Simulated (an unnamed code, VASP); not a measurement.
# ZrSeS in two plane-wave programs

Aim: how closely do two programs agree when they are given the same cell, functional and k mesh? The cell is taken from a series of runs on this material, whose earlier steps may have relaxed, scaled, displaced or heated it; both programs get it as it stands.

Main program and level: unnamed code; plane waves, with VASP 6.6.1 beside it; PBEsol.

**1. Set-up**

The cell holds 3 atoms: 1 Zr, 1 S and 1 Se. Cell: a = 3.722 Å, b = 3.695 Å, c = 30.000 Å, α = 90.0°, β = 90.0°, γ = 120.2°. Vacuum lies along c.

**2. The unnamed code: zone-centre phonons, PBEsol, pair 1**

The unnamed code runs on its PAW soft_1 files.

Second derivatives magnify differences that forces hide, and they need a tight electronic threshold.

input.yaml

```yaml
crystal:
  lattice:
    - [3.7221874925, 0.0, 0.0]
    - [-1.8610937463, 3.1915929962, 0.0]
    - [0.0, 0.0, 30.0]
  atoms:
    - { symbol: Zr, position: [-0.0002101117, -0.0004202234, 0.3349469954] }
    - { symbol: S, position: [0.3342237512, 0.6684475024, 0.3809593371] }
    - { symbol: Se, position: [0.6659863605, 0.3319727209, 0.2807603342] }
  periodic: [true, true, false]
kpoints:
  mp_grid: { grid: [12, 12, 1] }
hamiltonian:
  xc: pbesol
  pseudopotentials: { kind: paw, paw: { folder: soft_1 }, xc_functional: pbe }
scf:
  occupations: { method: fixed }
output:
  eigenvalues: true
phonons:
  method: dfpt
```

Command:

```bash
$ dft run input.yaml --threads 4 --pin off --max-ram 16384MiB --backend cpu --events-out ev --progress --plain --runs-dir out
```

Numbers of over 12 decimals in the logs are rounded to 6 here.

Log:

```text
zone centre: on kpoints.mp_grid the ground state, and the responses unless they are solved on pairs of k-points, stand on 43 of the mesh's 144 k-points, reduced under 2 symmetry operations, with k and −k counted as one. Each operation leaves every solved displacement unchanged or reverses it
Engine: dft, aarch64-unknown-linux-gnu
Pseudopotentials: kind: paw
Pseudopotential: Zr, paw, valence charge 12, recommended cutoff 420 eV (normal), soft_1/Zr.paw
Pseudopotential: S, paw, valence charge 6, recommended cutoff 420 eV (normal), soft_1/S.paw
Pseudopotential: Se, paw, valence charge 16, recommended cutoff 420 eV (normal), soft_1/Se.paw
Functional definition: PBEsol
  exchange = pbesol_x
  correlation = pbesol_c
Crystal: 3 atoms, lattice volume = 356.391 Å³
Basis set: ecut = 420 eV, 7001 PW (Γ), exchange–correlation on 50×50×432 points (8 copies of the dense FFT grid, shifted against one another)
Bands: 21, of which v1, the nominal top of the filled ones, is band 17 counted from 1 (16 counted from 0)
Symmetry: 2 space group operations
k-points: 43 of 144 (time reversal used)
Non-local potential: Zr, projectors of the file, l = 0: 3, l = 1: 2, l = 2: 2, l = 3: 1
Non-local potential: S, projectors of the file, l = 0: 2, l = 1: 2, l = 2: 1
Non-local potential: Se, projectors of the file, l = 0: 2, l = 1: 2, l = 2: 3, l = 3: 1
PAW form: soft (Blöchl's): semilocal exchange-correlation on the pseudo side does not see the compensation charge
PAW frozen core: Zr, regenerated for the run's functional, and the local potential with it (the file was generated under x = pbe(κ = 0.804, μ = 0.219515), c = pbe(β = 0.066725))
PAW frozen core: S, regenerated for the run's functional, and the local potential with it (the file was generated under x = pbe(κ = 0.804, μ = 0.219515), c = pbe(β = 0.066725))
PAW frozen core: Se, regenerated for the run's functional, and the local potential with it (the file was generated under x = pbe(κ = 0.804, μ = 0.219515), c = pbe(β = 0.066725))
PAW one-centre angular grid: Zr, 590 points (default); XC on 64 Gauss nodes
PAW one-centre angular grid: S, 110 points (default); XC on 64 Gauss nodes
PAW one-centre angular grid: Se, 590 points (default); XC on 64 Gauss nodes
Initial density: superposition of atomic densities (neutral atoms: chi_scale 0, normalization atom)
Initial wavefunctions: pseudopotential atomic-orbital guess
Functional: x = pbesol(κ = 0.804, μ = 0.123457), c = pbesol(β = 0.046)
SCF iter   1: F=—  HF=-10442.756987 eV  |F-HF|=—  |Δ(HF+E_count)|=         —  Δρ=1.93e-2  dr2=2.08e0  ethr=3.10e-3  ⟨swp⟩=7.2  Hψ=5250  notcnv=0  defer=81
preconditioner: auto → none  [insulator: Δε(μ)=1.254 eV  Ē_g=8.240 eV  n_scr=16 (ndim 8)  ℏωp=7.9 eV  f_vac=0.765  ε∞_Penn≈1.9]
SCF iter   2: F=—  HF=-10442.180534 eV  |F-HF|=—  |Δ(HF+E_count)|=   5.76e-1  Δρ=9.28e-3  dr2=4.33e-1  ethr=3.10e-3  ⟨swp⟩=4.6  Hψ=2583  notcnv=0  defer=80
SCF iter   3: F=—  HF=-10442.148257 eV  |F-HF|=—  |Δ(HF+E_count)|=   3.23e-2  Δρ=5.52e-3  dr2=2.80e-1  ethr=1.27e-3  ⟨swp⟩=4.3  Hψ=1894  notcnv=0  defer=86
SCF iter   4: F=—  HF=-10442.104032 eV  |F-HF|=—  |Δ(HF+E_count)|=   4.42e-2  Δρ=2.68e-3  dr2=3.43e-2  ethr=8.22e-4  ⟨swp⟩=3.1  Hψ=1403  notcnv=0  defer=86
SCF iter   5: F=—  HF=-10442.130643 eV  |F-HF|=—  |Δ(HF+E_count)|=   2.66e-2  Δρ=2.70e-3  dr2=3.10e-1  ethr=1.01e-4  ⟨swp⟩=5.1  Hψ=2102  notcnv=0  defer=86  recentre
SCF iter   6: F=—  HF=-10442.099673 eV  |F-HF|=—  |Δ(HF+E_count)|=   3.10e-2  Δρ=4.98e-4  dr2=1.41e-3  ethr=1.01e-4  ⟨swp⟩=4.0  Hψ=1718  notcnv=0  defer=86
SCF iter   7: F=—  HF=-10442.099666 eV  |F-HF|=—  |Δ(HF+E_count)|=   6.78e-6  Δρ=1.58e-4  dr2=4.94e-5  ethr=4.15e-6  ⟨swp⟩=3.2  Hψ=1820  notcnv=0  defer=86
SCF iter   8: F=—  HF=-10442.099677 eV  |F-HF|=—  |Δ(HF+E_count)|=   1.08e-5  Δρ=4.17e-5  dr2=1.97e-5  ethr=1.45e-7  ⟨swp⟩=3.3  Hψ=2004  notcnv=0  defer=86
SCF iter   9: F=—  HF=-10442.099676 eV  |F-HF|=—  |Δ(HF+E_count)|=   1.63e-6  Δρ=1.81e-5  dr2=3.90e-7  ethr=5.79e-8  ⟨swp⟩=3.4  Hψ=1631  notcnv=0  defer=86
SCF iter  10: F=—  HF=-10442.099750 eV  |F-HF|=—  |Δ(HF+E_count)|=   7.44e-5  Δρ=4.35e-6  dr2=1.42e-7  ethr=1.15e-9  ⟨swp⟩=3.4  Hψ=2025  notcnv=0  defer=86
SCF iter  11: F=—  HF=-10442.099750 eV  |F-HF|=—  |Δ(HF+E_count)|=   7.14e-9  Δρ=1.10e-6  dr2=3.50e-9  ethr=4.19e-10  ⟨swp⟩=3.5  Hψ=1816  notcnv=0  defer=86
SCF iter  12: F=—  HF=-10442.099750 eV  |F-HF|=—  |Δ(HF+E_count)|=  2.96e-10  Δρ=3.18e-7  dr2=5.97e-10  ethr=1.03e-11  ⟨swp⟩=3.3  Hψ=1802  notcnv=0  defer=86
SCF iter  13: F=—  HF=-10442.099750 eV  |F-HF|=—  |Δ(HF+E_count)|=  9.46e-11  Δρ=1.44e-7  dr2=2.16e-10  ethr=1.75e-12  ⟨swp⟩=3.1  Hψ=1594  notcnv=0  defer=85
SCF iter  14: F=-10442.099750 eV  HF=-10442.099750 eV  |F-HF|=5.46e-11  |Δ(HF+E_count)|=  4.37e-11  Δρ=6.06e-8  dr2=2.73e-11  ethr=1.00e-12  ⟨swp⟩=19.2  Hψ=8202  notcnv=0
SCF 1 converged in 14 iterations: F = -10442.099750 eV  dr2 = 2.73e-11
  greatest PAW one-centre occupation: 1.000 electrons in one spin orbital (limit 2), on the Se atom at site 2 (counted from 0), in its partial waves of l = 2
DFPT response loops at Γ: preconditioner auto → none (the input reference at scf.mixing.eps_inf says where Resta's filter doesn't serve); β = 0.50; Broyden in place of MSR1
SCF converged after 14 iterations
Free energy (F): -10442.099750 eV
Harris-Foulkes:  -10442.099750 eV  (|F-HF|=5.46e-11)
Internal energy: -10442.099750 eV  (E = F + TS)
E sigma→0 (E₀):  -10442.099750 eV
Fermi energy:    -5.799147 eV
--- Per-component energies (eV) ---
  E_band       = -1004.195263
  E_kinetic    = 532.050102
  E_local      = -56941.948267  (includes V_loc(G=0)·N_el)
  E_nonlocal   = -243.724973
  E_hartree    = 28149.397979
  E_xc         = -326.579296
  E_vxc        = -355.607542  (∫ρ·V_xc dr)
  E_paw        = -5587.927920  (= ΣΔE_a)
  E_vpaw       = -293.759871  (= ΣTr[D̂ρ^β])
  E_aug_tail   = -0.000398  (compensation charges beyond the density's cutoff)
  E_ewald      = 23975.396900
  E_core_change = 1.236122  (= ΣΔE_core)
  E_smearing   = -0.000000  (= −TS)
  E_closure    = 0.000000  (closes the sum)
  Σ components = -10442.099750   (vs F -10442.099750, Δ=0.00e0)
--- Band table (eV; the first three rows and the last of 43) ---
  k-point 0: bands = [... 13 lower, -8.7258, -7.0223, -5.8546, -5.7991, -4.6552, -4.5833, -3.7927, -1.0054]
  k-point 1: bands = [... 13 lower, -8.7475, -6.8624, -6.3442, -6.1123, -4.5075, -4.3601, -3.6522, -1.4367]
  k-point 2: bands = [... 13 lower, -8.6584, -7.4179, -6.5572, -6.5208, -4.6023, -3.8579, -3.3771, -1.8532]
  k-point 42: bands = [... 13 lower, -8.7193, -8.2309, -8.0351, -7.2534, -4.0670, -3.5062, -2.8748, -1.5751]
--- Phonons (Γ-DFPT): 9 representative perturbations + reference, on 43 of 144 k-points (Σ response iterations 42) ---
  k mesh reduced under 2 symmetry operations, with k and −k counted as one. Each operation leaves every solved displacement unchanged or reverses it
  ASR residual: 7.786e-5 → 0.000e0 eV/Å²; symmetrization residual: 4.382e-6 eV/Å²
  ASR residual per site (eV/Å²): 7.79e-5 2.05e-5 6.86e-5
  Γ frequencies (cm⁻¹): 0.00 0.00 0.00 116.19 116.94 222.14 222.40 225.82 315.94
  non-analytic LO–TO correction: not included (Born effective charges unavailable; polar crystals: no LO–TO splitting at Γ)
```

The job ended after 2 min (4 threads of Arm Neoverse V1, shared host; peak memory 1.5 GiB).

(Continued in part 2 of 3.)

[Lines on the potential files, build, host, timing and source positions are cut from VASP's logs without a mark.]

[Logs are printed without paths, hosts, clocks, repeated set-up lines and the standing remarks that a program may print on its own settings, such as how far it seeks lower states.]

[Hosts, paths, dates, database ids (printed as entryN), source tags and the programs' standing remarks are cut or masked in the printed files.]

[VASP runs that did not converge can be left out without a line of their own.]
